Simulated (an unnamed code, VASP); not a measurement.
# Cross-check of MoS2 between VASP and the unnamed code, part 3 of 3

Aim: how closely do two programs agree when they are given the same cell, functional and k mesh? The cell is taken from a series of runs on this material, whose earlier steps may have relaxed, scaled, displaced or heated it; both programs get it as it stands.

VASP 6.6.1 and the unnamed code.

So far: Starting point; the unnamed code: zone-centre phonons, PBEsol, pair 1; VASP: zone-centre phonons, PBEsol, pair 1; Side by side.

## 5. VASP: zone-centre phonons, PBEsol, pair 2

Level of this step: PBEsol, no spin polarisation; plane waves and PAW (Mo_sv, S) (VASP).

Second derivatives magnify differences that forces hide, and they need a tight electronic threshold.

The input, INCAR:

```
SYSTEM = MoS2
PREC = Accurate
ENCUT = 500
EDIFF = 1E-08
NELM = 120
ISMEAR = 1
SIGMA = 0.2
LREAL = .FALSE.
ALGO = Normal
GGA = PS
NBANDS = 19
LASPH = .TRUE.
LORBIT = 11
LWAVE = .FALSE.
LCHARG = .FALSE.
ISIF = 2
LDIPOL = .TRUE.
IDIPOL = 3
DIPOL = 0.5 0.5 0.339
LVHAR = .TRUE.
IBRION = 8
GGA_COMPAT = .FALSE.
NELMDL = -8
KPAR = 2
```

The input, POSCAR:

```
MoS2
1.0
    3.2365211767      0.0000000000      0.0000000000
   -1.6182605884      2.8029095589      0.0000000000
    0.0000000000      0.0000000000     29.5040000000
Mo S
1 2
Direct
    0.0000000000      0.0000000000      0.3389370933
    0.3333333333      0.6666666667      0.3910128549
    0.6666666667      0.3333333333      0.2868613317
```

The input, KPOINTS:

```
Automatic mesh
0
Gamma
15 15 1
0 0 0
```

The projector-augmented-wave data sets are Mo_sv and S (PBE family, release 64).

Started as:

```sh
mpirun -np 2 vasp_std
```

Numbers of over 12 decimals in the logs are rounded to 6 here.

What it wrote:

```text
[banner, memory and clock lines left out]
running    2 mpi-ranks, on    1 nodes
[...]
[... a notice as in an earlier step ...]

 LDA part: xc-table for (Slater+PW92), standard interpolation
 POSCAR, INCAR and KPOINTS ok, starting setup
[...]
entering main loop
       N       E                     dE             d eps       ncg     rms          rms(c)
DAV:   1     0.149594304089E+03    0.14959E+03   -0.12720E+04  1458   0.996E+02
DAV:   2    -0.104776730274E+02   -0.16007E+03   -0.15713E+03  1463   0.215E+02
DAV:   3    -0.239929213155E+02   -0.13515E+02   -0.13388E+02  1378   0.569E+01
DAV:   4    -0.241883431434E+02   -0.19542E+00   -0.19464E+00  1365   0.752E+00
[...]
DAV:  28    -0.225045243308E+02   -0.62081E-07    0.43119E-10   871   0.761E-05    0.863E-05
DAV:  29    -0.225045243800E+02   -0.49214E-07    0.56471E-10   724   0.626E-05    0.639E-05
DAV:  30    -0.225045243875E+02   -0.75111E-08    0.65835E-10   797   0.417E-05
   1 F= -.22504524E+02 E0= -.22505544E+02  d E =0.305966E-02
[...]
RMM:  12    -0.935945720559E-01   -0.15766E-07    0.74692E-08  8316   0.788E-05    0.331E-06
RMM:  13    -0.935945820702E-01   -0.10014E-07    0.42405E-08  7629   0.757E-05    0.104E-06
RMM:  14    -0.935945755440E-01    0.65262E-08    0.70718E-08  6772   0.736E-05    0.572E-07
 first order change of Fermi-energy   0.43966E-03
 force on displaced ion       2 direction 1 :  -5.671  -0.020  -0.004
 Linear response progress:
  Degree of freedom:   4/  4
       N       E                     dE             d eps       ncg     rms          rms(c)
RMM:   1    -0.204947723566E+00   -0.20495E+00   -0.28255E-01  2653   0.226E+00
RMM:   2    -0.150118357477E+00    0.54829E-01   -0.23310E-02  1735   0.797E-01    0.397E-01
RMM:   3    -0.146376732781E+00    0.37416E-02   -0.19878E-02  1778   0.472E-01    0.297E-01
RMM:   4    -0.144688238701E+00    0.16885E-02   -0.17539E-03  1571   0.188E-01    0.142E-01
[...]
RMM:  24    -0.145342341853E+00   -0.46686E-07   -0.51582E-08  1337   0.894E-05    0.155E-06
RMM:  25    -0.145342399167E+00   -0.57314E-07    0.71195E-08  1561   0.899E-05    0.401E-07
RMM:  26    -0.145342406825E+00   -0.76581E-08   -0.31736E-08  1168   0.890E-05    0.335E-07
 first order change of Fermi-energy  -0.14491E+00
 force on displaced ion       2 direction 3 :   0.000   0.000  -6.294
 Linear response finished
```

Hardware: 2 MPI ranks of Intel Xeon 6975P-C (Granite Rapids), shared host.

Parts of OUTCAR (step 5):

```text
  Total       -1.7139848     -1.7139848     -0.0047003      0.0000000      0.0000000     -0.0000000
  in kB      -10.2600415    -10.2600415     -0.0281363      0.0000000      0.0000000     -0.0000000
  external PRESSURE =      -6.8494064 kB  Pullay stress =       0.0000000 kB

 POSITION                                       TOTAL-FORCE (eV/Angst)
 -----------------------------------------------------------------------------------
      0.00000      0.00000     10.00000         0.000000      0.000000      0.000000
     -0.00000      1.86861     11.53644         0.000000     -0.000000      0.005826
      1.61826      0.93430      8.46356        -0.000000      0.000000     -0.005826
 -----------------------------------------------------------------------------------
    total drift:                                0.000000     -0.000000      0.000017

[... 1 part as in an earlier step ...]

[... 1 further part left out ...]
```

## 6. The unnamed code: zone-centre phonons, PBEsol, pair 2

The same cell, functional, mesh and smearing now go to the unnamed code, which takes its cutoff from its data sets.

The cell is taken from a series of runs on this material, whose earlier steps may have relaxed, scaled, displaced or heated it; both programs get it as it stands.

The input, input.yaml:

```yaml
crystal:
  lattice:
    - [3.2365211767, 0.0, 0.0]
    - [-1.6182605884, 2.8029095589, 0.0]
    - [0.0, 0.0, 29.504]
  atoms:
    - { symbol: Mo, position: [0.0, 0.0, 0.3389370933] }
    - { symbol: S, position: [0.3333333333, 0.6666666667, 0.3910128549] }
    - { symbol: S, position: [0.6666666667, 0.3333333333, 0.2868613317] }
  periodic: [true, true, false]
kpoints:
  mp_grid: { grid: [15, 15, 1] }
hamiltonian:
  xc: pbesol
  pseudopotentials: { kind: paw, paw: { folder: soft_1 }, xc_functional: pbe }
scf:
  occupations: { method: methfessel_paxton, width: 0.2 }
output:
  eigenvalues: true
phonons:
  method: dfpt
```

Started as:

```sh
dft run input.yaml --threads 4 --pin off --max-ram 16384MiB --backend cpu --events-out ev --progress --plain --runs-dir out
```

What it wrote:

```text
[...]
Crystal: 3 atoms, lattice volume = 267.651 Å³
Basis set: ecut = 420 eV, 5343 PW (Γ), exchange–correlation on 48×48×400 points (8 copies of the dense FFT grid, shifted against one another)
Bands: 17, of which v1, the nominal top of the filled ones, is band 13 counted from 1 (12 counted from 0)
Symmetry: 12 space group operations
[...]
k-point 2: bands = [... 9 lower, -7.6824, -7.2962, -6.9023, -6.0486, -4.9389, -4.8437, -2.6075, -2.0192]
  k-point 63: bands = [... 9 lower, -9.2946, -9.0195, -7.9281, -5.4692, -4.8823, -3.7541, -2.9138, -1.1326]
[...]
ASR residual: 4.763e-5 → 0.000e0 eV/Å²; symmetrization residual: 1.938e-5 eV/Å²
[...]
ASR residual per site (eV/Å²): 4.76e-5 1.91e-5 2.16e-5
  Γ frequencies (cm⁻¹): 0.00 0.00 0.00 216.26 216.26 259.58 259.58 355.67 397.63
[...]
[key lines of the parts left out:]
SCF converged after 12 iterations
Free energy (F): -6669.254792 eV
Fermi energy:    -5.124743 eV
```

Wall time 58 s (4 threads of Arm Neoverse V2, shared host); peak memory 1.3 GiB.

## 7. Side by side

Both answers:

| quantity | unnamed code | VASP | difference |
| --- | --- | --- | --- |
| frequency 1 of the sorted lists (cm⁻¹) | 0.0 | -234.7 | +234.7 |

That frequency is where the two lists differ most. Here are all the zone-centre modes by rising frequency (cm⁻¹; imaginary ones negative). Three are rigid translations and should lie at zero:

| program | modes |
| --- | --- |
| unnamed code | 0.0, 0.0, 0.0, 216.3, 216.3, 259.6, 259.6, 355.7, 397.6 |
| VASP | -234.7, -0.4, -0.4, 217.8, 217.8, 260.5, 260.5, 356.1, 433.6 |

Not compared: the zone-centre modes one by one (VASP has an acoustic mode far from zero). Where the cell holds vacuum, a pressure given here is an average over it and none of the material.

## 8. Summary of results

| Property | Result |
| --- | --- |
| difference in frequency 1 of the sorted lists (zone-centre phonons, PBEsol, pair 1) | 237 cm⁻¹ |
| difference in frequency 1 of the sorted lists (zone-centre phonons, PBEsol, pair 2) | 235 cm⁻¹ |

What this shows: The difference in frequency 1 of the sorted lists is 237 cm⁻¹ (zone-centre phonons, PBEsol, pair 1). What causes the difference of the zone-centre phonons, PBEsol, pair 1 pair stays open here. What causes the difference of the zone-centre phonons, PBEsol, pair 2 pair stays open here. How closely two codes agree says nothing of how well the functional describes the real material.

## Correction: the dipole correction in a response run

Step 3, named below, is in an earlier part.

The input of VASP's phonon run in step 3 combines linear response (IBRION = 8) with the dipole correction (LDIPOL). VASP doesn't warn of that, but in this version the combination can spoil the modes that move atoms along the normal. The modes show it: a free slab can be moved in any direction at no cost, so three of them must be zero, yet only two lie within 10 cm⁻¹ of zero.

The rerun leaves the dipole correction out. Changes to INCAR:

```diff
-LDIPOL = .TRUE.
-IDIPOL = 3
-DIPOL = 0.5 0.5 0.339
-LVHAR = .TRUE.
-KPAR = 2
+KPAR = 4
```

KPAR shares the k points among the ranks. The runs of the test:

| run | LDIPOL |
| --- | --- |
| first run | on |
| rerun | off |
| finite displacements | on |

The modes in cm⁻¹, with imaginary ones negative and each column sorted, so that a row need not be the same vibration throughout:

| no. | first run | rerun | finite displacements |
| --- | --- | --- | --- |
| 1 | -237.4 | -0.8 | -0.2 |
| 2 | -0.8 | -0.8 | -0.2 |
| 3 | -0.8 | -0.2 | -0.1 |
| 4 | 223.3 | 223.3 | 217.4 |
| 5 | 223.3 | 223.3 | 217.4 |
| 6 | 259.4 | 259.4 | 259.6 |
| 7 | 259.4 | 259.4 | 259.6 |
| 8 | 356.3 | 356.0 | 355.8 |
| 9 | 438.1 | 401.7 | 401.7 |

Finite displacements (IBRION = 6) are an independent check, and do work with the dipole correction. Row by row, the rerun and that check differ most at no. 4 (223.3 against 217.4 cm⁻¹) and no. 5 (223.3 against 217.4 cm⁻¹). Where the two methods differ, the frequency stays in doubt. The first run was on 2 MPI ranks of Intel Xeon 6975P-C (Granite Rapids), shared host. The new runs used another build of VASP 6.6.1, on 4 MPI ranks of AMD EPYC (Zen 4) in a virtual machine, shared host.

Other runs of this study shared this setting, and were rerun too (modes are numbered from the lowest):

| run | quantity | first | rerun |
| --- | --- | --- | --- |
| PBEsol phonon run, first cell vector 3.237 Å (step 5) | mode 1 (cm⁻¹) | -234.7 | -0.3 |
|  | mode 9 (cm⁻¹) | 433.6 | 397.8 |

Row by row, the first run and the rerun differ most at no. 1 (-237.4 against -0.8 cm⁻¹) and no. 9 (438.1 against 401.7 cm⁻¹). The new values replace the first ones. The other numbers above are still those of the first settings.

[Lines on the potential files, build, host, timing and source positions are cut from VASP's logs without a mark.]

[Logs are printed without paths, hosts, clocks, repeated set-up lines and the standing remarks that a program may print on its own settings, such as how far it seeks lower states.]

[Hosts, paths, dates, database ids (printed as entryN), source tags and the programs' standing remarks are cut or masked in the printed files.]

[VASP runs that did not converge can be left out without a line of their own.]
